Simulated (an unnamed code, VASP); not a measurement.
# Ge in two plane-wave programs

Wanted: the spread between two codes on one cell, functional and k mesh. The cell is taken from a series of runs on this material, whose earlier steps may have relaxed, scaled, displaced or heated it; both programs get it as it stands.

Method: plane waves, with VASP 6.6.1 beside it; LDA, in the unnamed code.

## 1. The structure

The cell holds 2 atoms: 2 Ge. Cell: a = 3.951 Å, b = 3.951 Å, c = 25.160 Å, α = 90.0°, β = 90.0°, γ = 120.0°. Vacuum lies along c.

## 2. The unnamed code: zone-centre phonons, LDA

The unnamed code runs on its default PAW (the set named soft_2) files.

Second derivatives magnify differences that forces hide, and they need a tight electronic threshold.

input.yaml reads:

```yaml
crystal:
  lattice:
    - [3.9514613831, 0.0, 0.0]
    - [-1.9757306915, 3.4220659398, 0.0]
    - [0.0, 0.0, 25.16]
  atoms:
    - { symbol: Ge, position: [0.3333333333, 0.6666666667, 0.4101158303] }
    - { symbol: Ge, position: [0.6666666667, 0.3333333333, 0.3847967293] }
  periodic: [true, true, false]
kpoints:
  mp_grid: { grid: [12, 12, 1] }
hamiltonian:
  xc: lda
scf:
  occupations: { method: methfessel_paxton, width: 0.15 }
output:
  eigenvalues: true
phonons:
  method: dfpt
```

Run with:

```sh
> dft run input.yaml --threads 8 --pin off --max-ram 14336MiB --backend cpu --events-out ev --progress --plain --runs-dir out
```

Numbers of over 12 decimals in the logs are rounded to 6 here.

The program printed:

```text
Warning: crystal.symmetry: narrowed to the stabiliser of the run's FFT grids — unitary ops 12 → 6. A phonons.method: dfpt run fills in the rows of the dynamical matrix that it does not solve by its symmetry operations, which is exact only for operations that map its FFT grids onto themselves: filled in by any other, the frequencies could depend on the order in which like atoms are typed, or, by more than the grids' own error, on where the crystal sits among the grids' points. Excluded: 6 operations. The run can therefore solve more perturbations, solve them on more k-points, or both, and cost more. [rest of the remark cut]
Engine: dft, aarch64-unknown-linux-gnu
Pseudopotentials: kind: paw
Pseudopotential: Ge, paw, valence charge 14, recommended cutoff 420 eV (normal), Ge.paw
Functional definition: SPW92
  exchange = slater_x
  correlation = pw_c
Crystal: 2 atoms, lattice volume = 340.218 Å³
Basis set: ecut = 420 eV, 6745 PW (Γ), exchange–correlation on 54×54×360 points (8 copies of the dense FFT grid, shifted against one another)
Bands: 18, of which v1, the nominal top of the filled ones, is band 14 counted from 1 (13 counted from 0)
Symmetry: 12 space group operations
k-points: 43 of 144 (irreducible under 2 space group operations, time reversal used)
Non-local potential: Ge, projectors of the file, l = 0: 2, l = 1: 2, l = 2: 3, l = 3: 1
PAW form: soft (Blöchl's): semilocal exchange-correlation on the pseudo side does not see the compensation charge
PAW frozen core: Ge, regenerated for the run's functional, and the local potential with it (the file was generated under x = pbe(κ = 0.804, μ = 0.219515), c = pbe(β = 0.066725))
PAW one-centre angular grid: Ge, 590 points (default); XC on 64 Gauss nodes
Initial density: superposition of atomic densities (neutral atoms: chi_scale 0, normalization atom), corrected by the library's trained network
Initial wavefunctions: pseudopotential atomic-orbital guess
Functional: x = slater, c = lda
SCF iter   1: F=—  HF=-8430.212435 eV  |F-HF|=—  |Δ(HF+E_count)|=         —  Δρ=1.76e-3  dr2=5.11e-3  ethr=1.77e-3  ⟨swp⟩=7.9  Hψ=4598  notcnv=0
preconditioner: auto → LDOS  [metal: Δε(μ)=0.000 eV  Ē_g=8.761 eV  σ=0.150 eV  W_gap=0.00  n_scr=14 (ndim 8)  ℏωp=5.7 eV  f_vac=0.808  D(μ)=0.31/eV (n_scr^D=2)  β→1.0]
SCF iter   2: F=—  HF=-8430.210906 eV  |F-HF|=—  |Δ(HF+E_count)|=   1.53e-3  S|Δr|=    0.00e0  Δρ=3.96e-4  dr2=5.71e-4  ethr=1.82e-5  ⟨swp⟩=3.0  Hψ=1958  notcnv=0
SCF iter   3: F=—  HF=-8430.210618 eV  |F-HF|=—  |Δ(HF+E_count)|=   2.89e-4  S|Δr|=    0.00e0  Δρ=2.01e-4  dr2=8.07e-5  ethr=2.04e-6  ⟨swp⟩=3.0  Hψ=1475  notcnv=0
SCF iter   4: F=—  HF=-8430.210551 eV  |F-HF|=—  |Δ(HF+E_count)|=   6.69e-5  S|Δr|=    0.00e0  Δρ=3.90e-5  dr2=7.10e-6  ethr=2.88e-7  ⟨swp⟩=3.3  Hψ=1831  notcnv=0
SCF iter   5: F=—  HF=-8430.210545 eV  |F-HF|=—  |Δ(HF+E_count)|=   6.31e-6  S|Δr|=    0.00e0  Δρ=4.60e-6  dr2=7.93e-8  ethr=2.54e-8  ⟨swp⟩=2.7  Hψ=1592  notcnv=0
SCF iter   6: F=—  HF=-8430.210551 eV  |F-HF|=—  |Δ(HF+E_count)|=   6.37e-6  S|Δr|=    0.00e0  Δρ=1.08e-6  dr2=5.09e-9  ethr=2.83e-10  ⟨swp⟩=2.7  Hψ=1456  notcnv=0
SCF iter   7: F=—  HF=-8430.210551 eV  |F-HF|=—  |Δ(HF+E_count)|=   1.15e-8  S|Δr|=    0.00e0  Δρ=1.00e-7  dr2=4.34e-11  ethr=1.82e-11  ⟨swp⟩=2.7  Hψ=1457  notcnv=0
SCF iter   8: F=-8430.210551 eV  HF=-8430.210551 eV  |F-HF|=7.28e-11  |Δ(HF+E_count)|=   1.70e-9  S|Δr|=    0.00e0  Δρ=1.03e-8  dr2=2.05e-13  ethr=1.00e-12  ⟨swp⟩=13.3  Hψ=5655  notcnv=0
SCF 1 converged in 8 iterations: F = -8430.210551 eV  dr2 = 2.05e-13
  greatest PAW one-centre occupation: 0.998 electrons in one spin orbital (limit 2), on the Ge atom at site 1 (counted from 0), in its partial waves of l = 2
DFPT response loops at Γ: preconditioner auto → none (partly filled bands, converged f_vac=0.804); β = 0.50; Broyden in place of MSR1
SCF converged after 8 iterations
Stability not checked: this state was not tested for a lower state beside it, because cold or Methfessel-Paxton smearing, or corrected tetrahedra, fill the levels in a way that the test cannot read (fill_not_monotonic; see scf.lower_state_search)
Free energy (F): -8430.210551 eV
Harris-Foulkes:  -8430.210551 eV  (|F-HF|=7.28e-11)
Internal energy: -8430.209376 eV  (E = F + TS)
E sigma→0 (E₀):  -8430.210257 eV
Entropy (-TS):   -0.001175 eV (-0.587 meV/atom)
Fermi energy:    -4.692301 eV
Step filling:    the computed levels leave a gap of 0.0000 eV = 0.0 smearing widths at the electron count; against every level under it full and every level over it empty, smearing changes F+E_penalty+E_count by -1.175 meV and its σ→0 estimate by -0.882 meV
--- Per-component energies (eV) ---
  E_band       = -662.838188
  E_kinetic    = 222.452369
  E_local      = -34328.715168  (includes V_loc(G=0)·N_el)
  E_nonlocal   = 841.284224
  E_hartree    = 16680.273215
  E_xc         = -149.254437
  E_vxc        = -128.644457  (∫ρ·V_xc dr)
  E_paw        = -3880.286427  (= ΣΔE_a)
  E_vpaw       = -629.762168  (= ΣTr[D̂ρ^β])
  E_aug_tail   = 0.000570  (compensation charges beyond the density's cutoff)
  E_ewald      = 12180.219625
  E_core_change = 3.816652  (= ΣΔE_core)
  E_smearing   = -0.001175  (= −TS)
  E_closure    = -0.000000  (closes the sum)
  Σ components = -8430.210551   (vs F -8430.210551, Δ=0.00e0)
--- Band table (eV; the first three rows and the last of 43) ---
  k-point 0: bands = [... 10 lower, -16.3996, -8.2561, -5.1947, -5.1947, -4.0417, -2.3300, -0.7282, -0.7282]
  k-point 1: bands = [... 10 lower, -16.3194, -8.2836, -6.1204, -5.3675, -3.1576, -2.2854, -0.8271, -0.4146]
  k-point 2: bands = [... 10 lower, -16.0805, -8.6459, -6.9756, -5.7622, -2.6054, -2.1972, -0.4784, 0.1025]
  k-point 42: bands = [... 10 lower, -14.3679, -11.8639, -8.1840, -5.7953, -3.5910, 0.0102, 0.3998, 0.4918]
--- Phonons (Γ-DFPT): 4 representative perturbations + reference, on 43 of 144 k-points (Σ response iterations 15) ---
  ASR residual: 6.566e-5 → 0.000e0 eV/Å²; symmetrization residual: 2.843e-5 eV/Å²
  The last average, over the group as it would stand without the narrowing to the FFT grids, took up to 3.553e-15 eV/Å² of the zone centre's force constants
  ASR residual per site (eV/Å²): 2.29e-5 6.57e-5
  Γ frequencies (cm⁻¹): 0.00 0.00 0.00 165.44 301.63 301.63
  non-analytic LO–TO correction: not included (Born effective charges unavailable; polar crystals: no LO–TO splitting at Γ)
```

The job ended after 22 s (8 threads of Arm Neoverse V1, shared host).

Reading the cycles: dr2 is the Hartree energy of the density residual (eV), the measure of convergence; HF is the Harris–Foulkes estimate of the energy, which meets the free energy F at convergence.

[end of part 1 of 2]

[Lines on the potential files, build, host, timing and source positions are cut from VASP's logs without a mark.]

[Logs are printed without paths, hosts, clocks, repeated set-up lines and the standing remarks that a program may print on its own settings, such as how far it seeks lower states.]

[Hosts, paths, dates, database ids (printed as entryN), source tags and the programs' standing remarks are cut or masked in the printed files.]

[VASP runs that did not converge can be left out without a line of their own.]
